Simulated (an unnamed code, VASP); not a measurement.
# Cross-check of WO2 between VASP and the unnamed code, part 3 of 3

Aim: how closely do two programs agree when they are given the same cell, functional and k mesh? The cell is taken from a series of runs on this material, whose earlier steps may have relaxed, scaled, displaced or heated it; both programs get it as it stands.

VASP 6.6.1 and the unnamed code.

So far: The starting structure; the unnamed code: zone-centre phonons, LDA, pair 1; VASP: zone-centre phonons, LDA, pair 1; Differences.

## Step 5: unnamed code: zone-centre phonons, LDA, pair 2

Level of this step: the unnamed code beside VASP: Kohn-Sham DFT, plane waves, LDA (unnamed code).

Second derivatives magnify differences that forces hide, and they need a tight electronic threshold.

The cell is taken from a series of runs on this material, whose earlier steps may have relaxed, scaled, displaced or heated it; both programs get it as it stands.

Contents of input.yaml:

```yaml
crystal:
  lattice:
    - [2.8206532517, 0.0, 0.0]
    - [-1.4103266258, 2.4185716547, 0.0]
    - [0.0, 0.0, 28.7]
  atoms:
    - { symbol: W, position: [0.3330653649, 0.6661307298, 0.3484320557] }
    - { symbol: O, position: [0.6668006509, 0.3336013017, 0.3906659405] }
    - { symbol: O, position: [0.6668006509, 0.3336013017, 0.306198171] }
  periodic: [true, true, false]
kpoints:
  mp_grid: { grid: [12, 12, 1] }
hamiltonian:
  xc: lda
  pseudopotentials: { kind: paw, paw: { folder: soft_1 }, xc_functional: pbe }
scf:
  occupations: { method: fixed }
output:
  eigenvalues: true
phonons:
  method: dfpt
```

The run is started by

```console
> dft run input.yaml --threads 4 --pin off --max-ram 16384MiB --backend cpu --events-out ev --progress --plain --runs-dir out
```

Numbers of over 12 decimals in the logs are rounded to 6 here.

Output:

```text
[...]
Crystal: 3 atoms, lattice volume = 195.790 Å³
Basis set: ecut = 420 eV, 3863 PW (Γ), exchange–correlation on 40×40×384 points (8 copies of the dense FFT grid, shifted against one another)
Bands: 17, of which v1, the nominal top of the filled ones, is band 13 counted from 1 (12 counted from 0)
Symmetry: 4 space group operations
[...]
k-point 2: bands = [... 9 lower, -12.0463, -11.8287, -9.8690, -7.4174, -4.4579, -3.9904, -3.8236, -2.9120]
  k-point 42: bands = [... 9 lower, -11.6865, -11.5501, -10.1079, -8.7640, -4.2680, -2.4801, -2.3964, -1.4176]
[...]
ASR residual: 4.745e-4 → 0.000e0 eV/Å²; symmetrization residual: 6.272e-6 eV/Å²
[...]
ASR residual per site (eV/Å²): 1.80e-4 4.74e-4 4.74e-4
  Γ frequencies (cm⁻¹): 0.00 0.00 0.00 494.58 498.42 500.77 506.66 713.70 727.81
[...]
[key lines of the parts left out:]
SCF converged after 10 iterations
Free energy (F): -11242.158864 eV
Fermi energy:    -6.495423 eV
```

Elapsed: 31 s, on 4 threads of Arm Neoverse V2, shared host; peak memory 0.73 GiB.

## Step 6: VASP: zone-centre phonons, LDA, pair 2

The same cell, functional (in two slightly different forms) and mesh now go to VASP, with its own data sets.

Contents of INCAR:

```
SYSTEM = WO2
PREC = Accurate
ENCUT = 600
EDIFF = 1E-08
NELM = 120
ISMEAR = 0
SIGMA = 0.01
LREAL = .FALSE.
ALGO = Normal
GGA = PW92
NBANDS = 15
LASPH = .TRUE.
LORBIT = 11
LWAVE = .FALSE.
LCHARG = .FALSE.
ISIF = 2
LDIPOL = .TRUE.
IDIPOL = 3
DIPOL = 0.5 0.5 0.348
LVHAR = .TRUE.
IBRION = 8
GGA_COMPAT = .FALSE.
EFERMI = MIDGAP
NELMDL = -8
KPAR = 2
```

Contents of POSCAR:

```
WO2
1.0
    2.8206532517      0.0000000000      0.0000000000
   -1.4103266258      2.4185716547      0.0000000000
    0.0000000000      0.0000000000     28.7000000000
W O
1 2
Direct
    0.3330653649      0.6661307298      0.3484320557
    0.6668006508      0.3336013017      0.3906659405
    0.6668006508      0.3336013017      0.3061981710
```

Contents of KPOINTS:

```
Automatic mesh
0
Gamma
12 12 1
0 0 0
```

PAW data sets: W and O (LDA family, release 64).

The run is started by

```console
> mpirun -np 2 vasp_std
```

Output:

```text
[banner, memory and clock lines left out]
running    2 mpi-ranks, on    1 nodes
[...]
[... a notice as in an earlier step ...]

 LDA part: xc-table for (Slater(with rela. corr.)+PW92), standard interpolation
 POSCAR, INCAR and KPOINTS ok, starting setup
[...]
entering main loop
       N       E                     dE             d eps       ncg     rms          rms(c)
DAV:   1     0.176483227202E+03    0.17648E+03   -0.70488E+03  1298   0.985E+02
DAV:   2    -0.128844515297E+02   -0.18937E+03   -0.17298E+03  2182   0.215E+02
DAV:   3    -0.356967672251E+02   -0.22812E+02   -0.22526E+02  1843   0.979E+01
DAV:   4    -0.360548642096E+02   -0.35810E+00   -0.35666E+00  1558   0.146E+01
[...]
DAV:  24    -0.315963660593E+02   -0.36982E-07   -0.92490E-10  1282   0.117E-04    0.282E-05
DAV:  25    -0.315963660776E+02   -0.18310E-07   -0.41992E-10  1170   0.887E-05    0.991E-06
DAV:  26    -0.315963660863E+02   -0.86848E-08   -0.41802E-11  1317   0.444E-05
   1 F= -.31596366E+02 E0= -.31596366E+02  d E =0.000000E+00
[...]
RMM:  10    -0.344294408094E+00   -0.20339E-06    0.27309E-09  2300   0.301E-05    0.912E-06
RMM:  11    -0.344294397976E+00    0.10118E-07   -0.36918E-09  2285   0.135E-05    0.298E-06
RMM:  12    -0.344294402722E+00   -0.47463E-08   -0.30782E-09  2275   0.888E-06    0.155E-06
 first order change of Fermi-energy  -0.47225E-01
 force on displaced ion       2 direction 2 :  -0.000 -14.634  -0.349
 Linear response progress:
  Degree of freedom:   6/  6
       N       E                     dE             d eps       ncg     rms          rms(c)
RMM:   1    -0.441873184429E+00   -0.44187E+00    0.16248E-01  3170   0.476E+00
RMM:   2    -0.392769207693E+00    0.49104E-01   -0.15498E-02  2131   0.112E+00    0.717E-01
RMM:   3    -0.391955000412E+00    0.81421E-03   -0.15307E-02  2165   0.760E-01    0.425E-01
RMM:   4    -0.390827293237E+00    0.11277E-02   -0.39631E-03  2163   0.421E-01    0.270E-01
[...]
RMM:  22    -0.391602957608E+00   -0.45431E-07   -0.48435E-08  2267   0.996E-06    0.322E-07
RMM:  23    -0.391602969864E+00   -0.12256E-07   -0.46079E-08  2277   0.889E-06    0.272E-07
RMM:  24    -0.391602969546E+00    0.31813E-09   -0.45259E-08  2268   0.864E-06    0.985E-08
 first order change of Fermi-energy  -0.17793E+01
 force on displaced ion       2 direction 3 :  -0.000  -0.371 -31.104
 Linear response finished
```

Parts of OUTCAR (step 6):

```text
  Total       -0.9635870     -0.1907532      0.3395283     -0.0000000      0.0000000      0.0000000
  in kB       -7.8851683     -1.5609603      2.7784075     -0.0000000      0.0000000      0.0000000
  external PRESSURE =      -2.2225737 kB  Pullay stress =       0.0000000 kB

 POSITION                                       TOTAL-FORCE (eV/Angst)
 -----------------------------------------------------------------------------------
      0.00000      1.61108     10.00000        -0.000000     -0.011088      0.000000
      1.41033      0.80684     11.21211         0.000000      0.005544      0.176208
      1.41033      0.80684      8.78789         0.000000      0.005544     -0.176208
 -----------------------------------------------------------------------------------
    total drift:                                0.000000      0.000032     -0.000013

[... 2 further parts left out ...]
```

## Step 7: Differences

What differs besides the data sets and the points named for the pairs above, as far as they apply: the data sets hold 26 valence electrons in the unnamed code (on its PAW soft_1 files) and 18 in VASP. Total energies have different zeros and are not compared.

Compared:

| quantity | unnamed code | VASP | difference |
| --- | --- | --- | --- |
| frequency 9 of the sorted lists (cm⁻¹) | 727.8 | 762.4 | -34.6 |

That frequency is where the two lists differ most. Here are all the zone-centre modes by rising frequency (cm⁻¹; imaginary ones negative). Three are rigid translations and should lie at zero:

| program | modes |
| --- | --- |
| unnamed code | 0.0, 0.0, 0.0, 494.6, 498.4, 500.8, 506.7, 713.7, 727.8 |
| VASP | -25.6, -0.1, -0.1, 509.7, 513.9, 517.3, 523.1, 741.0, 762.4 |

Not compared: the zone-centre modes one by one (VASP has an acoustic mode far from zero). Where the cell holds vacuum, a pressure given here is an average over it and none of the material.

## Step 8: Summary of results

* difference in frequency 9 of the sorted lists (zone-centre phonons, LDA, pair 1): -41 cm⁻¹
* difference in frequency 9 of the sorted lists (zone-centre phonons, LDA, pair 2): -35 cm⁻¹

**Reading.** The difference in frequency 9 of the sorted lists is -41 cm⁻¹ (zone-centre phonons, LDA, pair 1). The data sets hold unlike numbers of valence electrons (26 in the unnamed code and 18 in VASP), so part of the differences may come from the potentials. What causes the difference of the zone-centre phonons, LDA, pair 1 pair stays open here. What causes the difference of the zone-centre phonons, LDA, pair 2 pair stays open here. 1 further pair of this series is not shown here. Such differences can come from data sets, numerical settings and the points named under the comparisons, not from the functional's error against experiment.

## A fault in the set-up: the dipole correction in a response run

Step 3, named below, is in an earlier part.

The input of VASP's phonon run in step 6 combines linear response (IBRION = 8) with the dipole correction (LDIPOL). VASP doesn't warn of that, but in this version the combination can spoil the modes that move atoms along the normal. The modes show it: a free slab can be moved in any direction at no cost, so three of them must be zero, yet only two lie within 10 cm⁻¹ of zero.

The rerun leaves the dipole correction out. Changes to INCAR:

```diff
-LDIPOL = .TRUE.
-IDIPOL = 3
-DIPOL = 0.5 0.5 0.348
-LVHAR = .TRUE.
-KPAR = 2
+KPAR = 4
```

KPAR shares the k points among the ranks. Before and after:

| run | LDIPOL |
| --- | --- |
| first run | on |
| rerun | off |
| finite displacements | on |

The modes in cm⁻¹, with imaginary ones negative and each column sorted, so that a row need not be the same vibration throughout:

| no. | first run | rerun | finite displacements | unnamed code, unchanged |
| --- | --- | --- | --- | --- |
| 1 | -25.6 | -0.1 | -0.1 | 0.0 |
| 2 | -0.1 | -0.1 | -0.1 | 0.0 |
| 3 | -0.1 | 0.0 | 0.0 | 0.0 |
| 4 | 509.7 | 509.7 | 509.1 | 494.6 |
| 5 | 513.9 | 513.8 | 513.0 | 498.4 |
| 6 | 517.3 | 517.3 | 517.1 | 500.8 |
| 7 | 523.1 | 523.1 | 523.0 | 506.7 |
| 8 | 741.0 | 722.4 | 722.8 | 713.7 |
| 9 | 762.4 | 740.0 | 739.8 | 727.8 |

Finite displacements (IBRION = 6) are an independent check, and do work with the dipole correction. Row by row, the rerun and that check differ by at most 0.9 cm⁻¹. The first run was on 2 MPI ranks of AMD EPYC 9R45 (Zen 5), shared host. The new runs used another build of VASP 6.6.1, on 4 MPI ranks of AMD EPYC (Zen 4) in a virtual machine, shared host.

Other runs of this study shared this setting, and were rerun too (modes are numbered from the lowest):

| run | quantity | first | rerun |
| --- | --- | --- | --- |
| LDA phonon run, first cell vector 2.793 Å (step 3) | mode 1 (cm⁻¹) | -25.6 | -0.1 |
|  | mode 9 (cm⁻¹) | 770.2 | 742.2 |

Row by row, the first run and the rerun differ most at no. 1 (-25.6 against -0.1 cm⁻¹), no. 8 (741.0 against 722.4 cm⁻¹) and no. 9 (762.4 against 740.0 cm⁻¹). Row by row, the rerun and the unnamed code differ most at no. 5 (513.8 against 498.4 cm⁻¹), no. 6 (517.3 against 500.8 cm⁻¹) and no. 7 (523.1 against 506.7 cm⁻¹). The new values replace the first ones. The other numbers above are still those of the first settings.

[Lines on the potential files, build, host, timing and source positions are cut from VASP's logs without a mark.]

[Logs are printed without paths, hosts, clocks, repeated set-up lines and the standing remarks that a program may print on its own settings, such as how far it seeks lower states.]

[Hosts, paths, dates, database ids (printed as entryN), source tags and the programs' standing remarks are cut or masked in the printed files.]

[VASP runs that did not converge can be left out without a line of their own.]
